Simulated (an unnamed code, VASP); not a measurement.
# Cross-check of InGa5As5P between VASP and the unnamed code

Aim: how closely do two programs agree when they are given the same cell, functional and k mesh? The cell is taken from a series of runs on this material, whose earlier steps may have relaxed, scaled, displaced or heated it; both programs get it as it stands.

Main program and level: unnamed code; plane waves, with VASP 6.6.1 beside it; PBEsol.

### Step 1. Starting point

The cell holds 12 atoms: 1 In, 1 P, 5 Ga and 5 As. Cell: a = 4.030 Å, b = 4.023 Å, c = 17.090 Å, α = 90.0°, β = 90.0°, γ = 90.0°. It derives from InP. The structure's axis is c.

### Step 2. VASP: G0W0 gap, PBEsol

Quasiparticle shifts depend on high empty states and on the cores, so they are the hardest test of two PAW sets.

Lines of VASP's logs that name or quote its potential files are left out.

The run reads the wave functions of an earlier VASP run, which isn't shown here.

Contents of INCAR:

```
SYSTEM = InGa5As5P
PREC = Accurate
ENCUT = 430
ISMEAR = 0
SIGMA = 0.01
LREAL = .FALSE.
GGA = PS
NBANDS = 352
ALGO = EVGW0
NELMGW = 1
ENCUTGW = 60
NOMEGA = 64
PRECFOCK = Fast
NBANDSGW = 64
LWAVE = .FALSE.
LCHARG = .FALSE.
```

Contents of POSCAR:

```
InGa5As5P
1.0
    4.0297510915      0.0000000000      0.0000000000
    0.0000000000      4.0230831466      0.0000000000
    0.0000000000      0.0000000000     17.0896678541
In P Ga As
1 1 5 5
Direct
    0.0000000000      0.0000000000      0.0513114970
    0.5000000000      0.0000000000      0.1408201969
    0.5000000000      0.5000000000      0.2165492488
    0.0000000000      0.0000000000      0.3808264573
    0.5000000000      0.5000000000      0.5452768029
    0.0000000000      0.0000000000      0.7097326253
    0.5000000000      0.5000000000      0.8743633287
    0.0000000000      0.5000000000      0.2986497971
    0.5000000000      0.0000000000      0.4629574688
    0.0000000000      0.5000000000      0.6273725276
    0.5000000000      0.0000000000      0.7918639746
    0.0000000000      0.5000000000      0.9555952554
```

Contents of KPOINTS:

```
Automatic mesh
0
Gamma
4 4 2
0 0 0
```

Potentials, in the order of the species: In_d_GW, P_GW, Ga_d_GW and As_GW (PBE family, release 64).

Started as:

```
mpirun -np 16 vasp_std
```

Numbers of over 12 decimals in the logs are rounded to 6 here.

What it wrote:

```text
[banner, memory and clock lines left out]
running   16 mpi-ranks, on    1 nodes
 distrk:  each k-point on   16 cores,    1 groups
 distr:  one band on    1 cores,   16 groups

 POSCAR found type information on POSCAR InP GaAs
 POSCAR found :  4 types and      12 ions
|                                                                             |
|           W    W    AA    RRRRR   N    N  II  N    N   GGGG   !!!           |
|           W    W   A  A   R    R  NN   N  II  NN   N  G    G  !!!           |
|           W    W  A    A  R    R  N N  N  II  N N  N  G       !!!           |
|           W WW W  AAAAAA  RRRRR   N  N N  II  N  N N  G  GGG   !            |
|           WW  WW  A    A  R   R   N   NN  II  N   NN  G    G                |
|           W    W  A    A  R    R  N    N  II  N    N   GGGG   !!!           |
|                                                                             |
|     For optimal performance we recommend to set                             |
|       NCORE = 2 up to number-of-cores-per-socket                            |
|     NCORE specifies how many cores store one orbital (NPAR=cpu/NCORE).      |
|     This setting can greatly improve the performance of VASP for DFT.       |
|     The default, NCORE=1 might be grossly inefficient on modern             |
|     multi-core architectures or massively parallel machines. Do your [...]  |
|     Unfortunately you need to use the default for GW and RPA                |
|     calculations (for HF NCORE is supported but not extensively tested      |
|     yet).                                                                   |
|                                                                             |

|                                                                             |
|               ----> ADVICE to this user running VASP <----                  |
|                                                                             |
|     You enforced a specific xc type in the INCAR file but a different       |
|     [... a line on the potential file left out ...]
|     I HOPE YOU KNOW WHAT YOU ARE DOING!                                     |
|                                                                             |

|                                                                             |
|           W    W    AA    RRRRR   N    N  II  N    N   GGGG   !!!           |
|           W    W   A  A   R    R  NN   N  II  NN   N  G    G  !!!           |
|           W    W  A    A  R    R  N N  N  II  N N  N  G       !!!           |
|           W WW W  AAAAAA  RRRRR   N  N N  II  N  N N  G  GGG   !            |
|           WW  WW  A    A  R   R   N   NN  II  N   NN  G    G                |
|           W    W  A    A  R    R  N    N  II  N    N   GGGG   !!!           |
|                                                                             |
|     The default for ENCUTGWSOFT is different in this version of VASP.       |
|     please manually set ENCUTGWSOFT =60 in the INCAR file.                  |
|                                                                             |

 LDA part: xc-table for (Slater+PW92), standard interpolation
 found WAVECAR, reading the header
 POSCAR, INCAR and KPOINTS ok, starting setup
 FFT: planning ... GRIDC
 FFT: planning ... GRID_SOFT
 FFT: planning ... GRID
 reading WAVECAR
 the WAVECAR file was read successfully
 initial charge from wavefunction

 The Fermi energy was updated, please check that it is located mid-gap
 values below the HOMO (VB) or above the LUMO (CB) will cause erroneous energies
 E-fermi :   3.9677

 calculate exact exchange contribution
 the WAVEDER file was read successfully
|                                                                             |
|           W    W    AA    RRRRR   N    N  II  N    N   GGGG   !!!           |
|           W    W   A  A   R    R  NN   N  II  NN   N  G    G  !!!           |
|           W    W  A    A  R    R  N N  N  II  N N  N  G       !!!           |
|           W WW W  AAAAAA  RRRRR   N  N N  II  N  N N  G  GGG   !            |
|           WW  WW  A    A  R   R   N   NN  II  N   NN  G    G                |
|           W    W  A    A  R    R  N    N  II  N    N   GGGG   !!!           |
|                                                                             |
|     Automatic setting of frequency mesh for GW failed. Frequency mesh       |
|     properly not suitable for determining QP energies. Consider             |
|     increasing number of kpoints.                                           |
|                                                                             |

energies w=
    0.000    0.000    0.188    0.000    0.376    0.000    0.563    0.000
    0.748    0.000    0.932    0.000    1.114    0.000    1.294    0.000
    1.472    0.000    1.647    0.000    1.819    0.000    1.990    0.000
    2.157    0.000    2.323    0.000    2.486    0.000    2.648    0.000
    2.808    0.000    2.966    0.000    3.124    0.000    3.280    0.000
    3.437    0.000    3.593    0.000    3.749    0.000    3.906    0.000
    4.064    0.000    4.224    0.000    4.385    0.000    4.549    0.000
    4.716    0.000    4.887    0.000    5.062    0.000    5.241    0.000
    5.427    0.000    5.619    0.000    5.818    0.000    6.026    0.000
    6.245    0.000    6.473    0.000    6.716    0.000    6.973    0.000
    7.247    0.000    7.541    0.000    7.857    0.000    8.200    0.000
    8.573    0.000    8.981    0.000    9.434    0.000    9.936    0.000
   10.498    0.000   11.135    0.000   11.862    0.000   12.701    0.000
   13.680    0.000   14.840    0.000   16.237    0.000   17.951    0.000
   20.104    0.000   22.887    0.000   26.620    0.000   31.883    0.000
   39.843    0.000   53.257    0.000   80.563    0.000  166.140    0.000
 responsefunction array rank=     320
 LDA part: xc-table for (Slater+PW92), standard interpolation

 allocating   4 responsefunctions rank=   320
 shmem allocating  64 responsefunctions rank=   320
 response function shared by NCSHMEM nodes    1
 Doing            4  frequencies on each core in blocks of           64
NQ=   1    0.0000    0.0000    0.0000,
|.........|.........|.........|.........|.........|.........|.........|.........
 performed       1840000 updates of chi_q(r,r)
[... 7 lines left out ...]
 performed       5971000 updates of chi_q(r,r)
 total number of BLAS operations       4213.49 Gflops
NQ=   4    0.0000    0.2500    0.0000,
|.........|.........|.........|.........|.........|.........|.........|.........
 performed       8262000 updates of chi_q(r,r)
 total number of BLAS operations       5852.35 Gflops
NQ=   5    0.2500    0.2500    0.0000,
|.........|.........|.........|.........|.........|.........|.........|.........
 performed      10733000 updates of chi_q(r,r)
 total number of BLAS operations       7492.44 Gflops
NQ=   6    0.5000    0.2500    0.0000,
|.........|.........|.........|.........|.........|.........|.........|.........
 performed      13024000 updates of chi_q(r,r)
 total number of BLAS operations       9012.94 Gflops
NQ=   7    0.0000    0.5000    0.0000,
|.........|.........|.........|.........|.........|.........|.........|.........
 performed      14864000 updates of chi_q(r,r)
 total number of BLAS operations      10184.11 Gflops
NQ=   8    0.2500    0.5000    0.0000,
|.........|.........|.........|.........|.........|.........|.........|.........
 performed      17155000 updates of chi_q(r,r)
 total number of BLAS operations      11704.61 Gflops
NQ=   9    0.5000    0.5000    0.0000,
|.........|.........|.........|.........|.........|.........|.........|.........
 performed      18995000 updates of chi_q(r,r)
 total number of BLAS operations      12731.03 Gflops
NQ=  10    0.0000    0.0000    0.5000,
|.........|.........|.........|.........|.........|.........|.........|.........
 performed      20835000 updates of chi_q(r,r)
 total number of BLAS operations      14146.31 Gflops
NQ=  11    0.2500    0.0000    0.5000,
|.........|.........|.........|.........|.........|.........|.........|.........
 performed      23126000 updates of chi_q(r,r)
 total number of BLAS operations      15818.23 Gflops
NQ=  12    0.5000    0.0000    0.5000,
|.........|.........|.........|.........|.........|.........|.........|.........
 performed      24966000 updates of chi_q(r,r)
 total number of BLAS operations      17108.57 Gflops
NQ=  13    0.0000    0.2500    0.5000,
|.........|.........|.........|.........|.........|.........|.........|.........
 performed      27257000 updates of chi_q(r,r)
 total number of BLAS operations      18780.49 Gflops
NQ=  14    0.2500    0.2500    0.5000,
|.........|.........|.........|.........|.........|.........|.........|.........
 performed      29728000 updates of chi_q(r,r)
 total number of BLAS operations      20489.62 Gflops
NQ=  15    0.5000    0.2500    0.5000,
|.........|.........|.........|.........|.........|.........|.........|.........
 performed      32019000 updates of chi_q(r,r)
 total number of BLAS operations      22095.77 Gflops
NQ=  16    0.0000    0.5000    0.5000,
|.........|.........|.........|.........|.........|.........|.........|.........
 performed      33859000 updates of chi_q(r,r)
 total number of BLAS operations      23386.10 Gflops
NQ=  17    0.2500    0.5000    0.5000,
|.........|.........|.........|.........|.........|.........|.........|.........
 performed      36150000 updates of chi_q(r,r)
 total number of BLAS operations      24992.25 Gflops
NQ=  18    0.5000    0.5000    0.5000,
|.........|.........|.........|.........|.........|.........|.........|.........
 performed      37990000 updates of chi_q(r,r)
 total number of BLAS operations      25957.41 Gflops
 resolving degeneracies of screened two electron integrals

 calculate QP shifts <psi_nk| G(iteration)W_0 |psi_nk>: iteration 1
 entering main loop
```

OUTCAR, selected parts (step 2):

```text
ion  position               nearest neighbor table
   1  0.000  0.000  0.051-   2 2.53   2 2.53  12 2.59  12 2.59
   2  0.500  0.000  0.141-   3 2.39   3 2.39   1 2.53   1 2.53
   3  0.500  0.500  0.217-   2 2.39   2 2.39   8 2.46   8 2.46
   4  0.000  0.000  0.381-   8 2.45   8 2.45   9 2.46   9 2.46
   5  0.500  0.500  0.545-   9 2.45   9 2.45  10 2.46  10 2.46
   6  0.000  0.000  0.710-  10 2.46  10 2.46  11 2.46  11 2.46
   7  0.500  0.500  0.874-  12 2.45  12 2.45  11 2.46  11 2.46
   8  0.000  0.500  0.299-   4 2.45   4 2.45   3 2.46   3 2.46
   9  0.500  0.000  0.463-   5 2.45   5 2.45   4 2.46   4 2.46
  10  0.000  0.500  0.627-   6 2.46   6 2.46   5 2.46   5 2.46
  11  0.500  0.000  0.792-   6 2.46   6 2.46   7 2.46   7 2.46
  12  0.000  0.500  0.956-   7 2.45   7 2.45   1 2.59   1 2.59

  LATTYP: Found a simple orthorhombic cell.
 ALAT       =     4.0230831466
 B/A-ratio  =     1.0016574216
 C/A-ratio  =     4.2479032203

 Subroutine GETGRP returns: Found  4 space group operations
 (whereof  4 operations were pure point group operations)

The static configuration has the point symmetry C_2v.

 Found     18 irreducible k-points:

   k-points           NKPTS =     18   k-points in BZ     NKDIM =     32   number of bands    NBANDS=    352

   dimension x,y,z NGX =    28 NGY =   28 NGZ =  120
   dimension x,y,z NGXF=    56 NGYF=   56 NGZF=  240

   ENCUT  =  430.0 eV  31.60 Ry    5.62 a.u.   6.81  6.80 28.90*2*pi/ulx,y,z

   NELECT =     108.0000    total number of electrons

  energy-cutoff  :      430.00
  volume of cell :      277.06
      direct lattice vectors                 reciprocal lattice vectors
     4.029751091  0.000000000  0.000000000     0.248154285  0.000000000  0.000000000
     0.000000000  4.023083147  0.000000000     0.000000000  0.248565581  0.000000000
     0.000000000  0.000000000 17.089667854     0.000000000  0.000000000  0.058514888

 k-points in reciprocal lattice and weights: Automatic mesh
   0.00000000  0.00000000  0.00000000       0.031
   0.25000000  0.00000000  0.00000000       0.062
   0.50000000  0.00000000  0.00000000       0.031
   0.00000000  0.25000000  0.00000000       0.062
   0.25000000  0.25000000  0.00000000       0.125
   0.50000000  0.25000000  0.00000000       0.062
   0.00000000  0.50000000  0.00000000       0.031
   0.25000000  0.50000000  0.00000000       0.062
   0.50000000  0.50000000  0.00000000       0.031
[...]
0.25000000  0.50000000  0.50000000       0.062
   0.50000000  0.50000000  0.50000000       0.031

 E-fermi :   3.9677

 QP shifts <psi_nk| G(iteration)W_0 |psi_nk>: iteration 1
 for sc-GW calculations column KS-energies equals QP-energies in previous step
 and V_xc(KS)=  KS-energies - (<T + V_ion + V_H > + <T+V_H+V_ion>^1  + <V_x>^1)
 k-point   1 :       0.0000    0.0000    0.0000
  band No.  KS-energies  QP-energies   sigma(KS)   V_xc(KS)     V^pw_x(r,r')   Z            occupation Imag(sigma)
    ...
     51       2.9537       2.8420     -11.4808     -11.3314     -13.1389       0.7473       2.0000       0.0739
     52       3.6808       3.6716     -11.9099     -11.8977     -12.8724       0.7569       2.0000       0.0501
     53       3.7275       3.6783     -12.0442     -11.9788     -13.5022       0.7532       2.0000       0.0611
     54       3.8030       3.7568     -11.9386     -11.8775     -13.3801       0.7548       2.0000       0.0629
     55       4.1324       4.9250     -10.4533     -11.4857      -7.6697       0.7677       0.0000      -0.0262
     56       5.0372       5.2561      -8.7829      -9.0675      -5.1834       0.7693       0.0000      -0.0591
     57       5.1896       5.4680      -8.9958      -9.3587      -5.4212       0.7673       0.0000      -0.0588
     58       5.2939       5.5761      -8.9968      -9.3645      -5.4143       0.7677       0.0000      -0.0542
    ...

 k-point   2 :       0.2500    0.0000    0.0000
  band No.  KS-energies  QP-energies   sigma(KS)   V_xc(KS)     V^pw_x(r,r')   Z            occupation Imag(sigma)
    ...
     51       2.9008       2.8393     -11.6393     -11.5573     -12.9937       0.7504       2.0000       0.0597
     52       2.9462       2.8907     -11.5989     -11.5251     -12.9219       0.7520       2.0000       0.0613
     53       3.0324       2.9325     -11.6094     -11.4759     -13.2896       0.7485       2.0000       0.0718
     54       3.5726       3.5127     -11.8076     -11.7281     -13.3536       0.7523       2.0000       0.0688
     55       5.1328       5.6541      -9.9199     -10.6038      -6.6401       0.7622       0.0000      -0.0450
     56       5.2594       5.8257      -9.9618     -10.7027      -6.7257       0.7643       0.0000      -0.0394
     57       5.5667       5.9738      -9.3882      -9.9225      -5.7926       0.7619       0.0000      -0.0563
     58       5.8025       6.2318      -9.5315     -10.0982      -5.8953       0.7577       0.0000      -0.0602
    ...

 k-point   3 :       0.5000    0.0000    0.0000
  band No.  KS-energies  QP-energies   sigma(KS)   V_xc(KS)     V^pw_x(r,r')   Z            occupation Imag(sigma)
    ...
     51       2.5257       2.3979     -11.5707     -11.3990     -13.4188       0.7441       2.0000       0.0726
     52       2.5611       2.4374     -11.6023     -11.4363     -13.4483       0.7447       2.0000       0.0723
     53       2.5694       2.4471     -11.5982     -11.4337     -13.4428       0.7439       2.0000       0.0722
     54       3.2326       3.1436     -11.4767     -11.3577     -13.1792       0.7475       2.0000       0.0832
     55       5.1429       5.6681     -10.0523     -10.7441      -6.7211       0.7593       0.0000      -0.0490
     56       5.2525       5.7910      -9.9960     -10.7032      -6.7543       0.7615       0.0000      -0.0486
     57       5.3007       5.8590     -10.0197     -10.7526      -6.7685       0.7618       0.0000      -0.0485
     58       5.4717       6.0182     -10.0780     -10.7943      -6.7442       0.7628       0.0000      -0.0373
    ...

 k-point   4 :       0.0000    0.2500    0.0000
  band No.  KS-energies  QP-energies   sigma(KS)   V_xc(KS)     V^pw_x(r,r')   Z            occupation Imag(sigma)
    ...
     51       2.8754       2.8150     -11.6331     -11.5527     -12.9876       0.7506       2.0000       0.0601
     52       2.8812       2.7726     -11.7158     -11.5703     -13.4444       0.7460       2.0000       0.0738
     53       2.9857       2.9273     -11.5507     -11.4730     -12.8615       0.7523       2.0000       0.0613
     54       3.4485       3.3833     -11.9712     -11.8844     -13.5409       0.7515       2.0000       0.0649
     55       5.1285       5.6970      -9.9636     -10.7081      -6.7899       0.7636       0.0000      -0.0414
     56       5.3062       5.8544      -9.9372     -10.6547      -6.6805       0.7641       0.0000      -0.0409
     57       5.6052       5.9224      -9.0936      -9.5087      -5.4272       0.7641       0.0000      -0.0592
     58       5.8549       6.3947      -9.9011     -10.6161      -6.3654       0.7551       0.0000      -0.0578
    ...

[... 4 further parts left out ...]
```

### Rerun on a finer frequency grid

Before these numbers are used, one warning in the log of VASP's run of step 2 needs an answer:

```text
 -----------------------------------------------------------------------------
|                                                                             |
|           W    W    AA    RRRRR   N    N  II  N    N   GGGG   !!!           |
|           W    W   A  A   R    R  NN   N  II  NN   N  G    G  !!!           |
|           W    W  A    A  R    R  N N  N  II  N N  N  G       !!!           |
|           W WW W  AAAAAA  RRRRR   N  N N  II  N  N N  G  GGG   !            |
|           WW  WW  A    A  R   R   N   NN  II  N   NN  G    G                |
|           W    W  A    A  R    R  N    N  II  N    N   GGGG   !!!           |
|                                                                             |
|     Automatic setting of frequency mesh for GW failed. Frequency mesh       |
|     properly not suitable for determining QP energies. Consider             |
|     increasing number of kpoints.                                           |
|                                                                             |
 -----------------------------------------------------------------------------
```

NOMEGA = 64 has to cover frequencies up to 166 eV, and near 10 eV its points are 0.56 eV apart. Its first step, 0.19 eV, is too large beside a starting gap of 0.33 eV. The warning suggests more k points, but the grid itself can be refined on the same mesh. Unless CSHIFT is set, fewer frequencies also mean a wider broadening of the response, and a wide broadening shifts the quasiparticle levels.

The cure is more frequencies, with the end of the grid's dense part (OMEGAMAX) set by hand. CSHIFT is fixed as well, or the broadening would change with every grid. After a fresh ground state and empty bands, the GW step runs with these changes:

```diff
-NOMEGA = 64
+NOMEGA = 384
+MAXMEM = 1400
+OMEGAMAX = 30
+CSHIFT = 0.2
```

MAXMEM only caps each rank's memory. Started by `mpirun -np 32 vasp_std`, it gives these band edges in OUTCAR:

```text
 k-point   1 :       0.0000    0.0000    0.0000
  band No.  KS-energies  QP-energies   sigma(KS)   V_xc(KS)     V^pw_x(r,r')   Z            occupation Imag(sigma)
    ...
     54       3.8030       3.7642     -11.9289     -11.8775     -13.3801       0.7549       2.0000       0.0334
     55       4.1324       4.9279     -10.4493     -11.4857      -7.6697       0.7675       0.0000      -0.0358
```

The series that tests it:

| run | NOMEGA | OMEGAMAX (eV) | CSHIFT (eV) | spacing near 10 eV (eV) | grid warning | gap (eV) |
| --- | --- | --- | --- | --- | --- | --- |
| first run | 64 | default | default | 0.56 | yes | 1.168 |
| the same again | 64 | default | default | 0.56 | yes | 1.168 |
| test | 192 | 30 | 0.4 | 0.12 | no | 1.201 |
| test | 192 | 30 | 0.2 | 0.12 | no | 1.164 |
| rerun | 384 | 30 | 0.2 | 0.13 | no | 1.164 |
| test | 384 | 30 | 0.1 | 0.13 | no | 1.146 |

Doubling the grid from 192 to 384 points moves the gap by 1 meV, and the warning is gone. By the logs the larger grid is no finer near 10 eV, so it doesn't test the spacing there. Halving the broadening from 0.4 to 0.2 eV moves it by 37 meV, and halving it again by 18 meV. Apart from that spacing, the frequency integration is now good to about 0.04 eV. Differences are taken before rounding. The first run was on 16 MPI ranks of Intel Xeon Platinum 8488C (Sapphire Rapids), shared host. The new runs used another build of VASP 6.6.1, on 32 MPI ranks of AMD EPYC (Zen 3) in a virtual machine, shared host.

The gap goes from 1.168 to 1.164 eV. So the coarse grid happened to matter little here, which only the rerun could show. Convergence in the bands, the response cutoff and the k mesh is a separate matter, which this test doesn't settle.

[end of part 1 of 2]

[Lines on the potential files, build, host, timing and source positions are cut from VASP's logs without a mark.]

[Logs are printed without paths, hosts, clocks, repeated set-up lines and the standing remarks that a program may print on its own settings, such as how far it seeks lower states.]

[Hosts, paths, dates, database ids (printed as entryN), source tags and the programs' standing remarks are cut or masked in the printed files.]

[VASP runs that did not converge can be left out without a line of their own.]
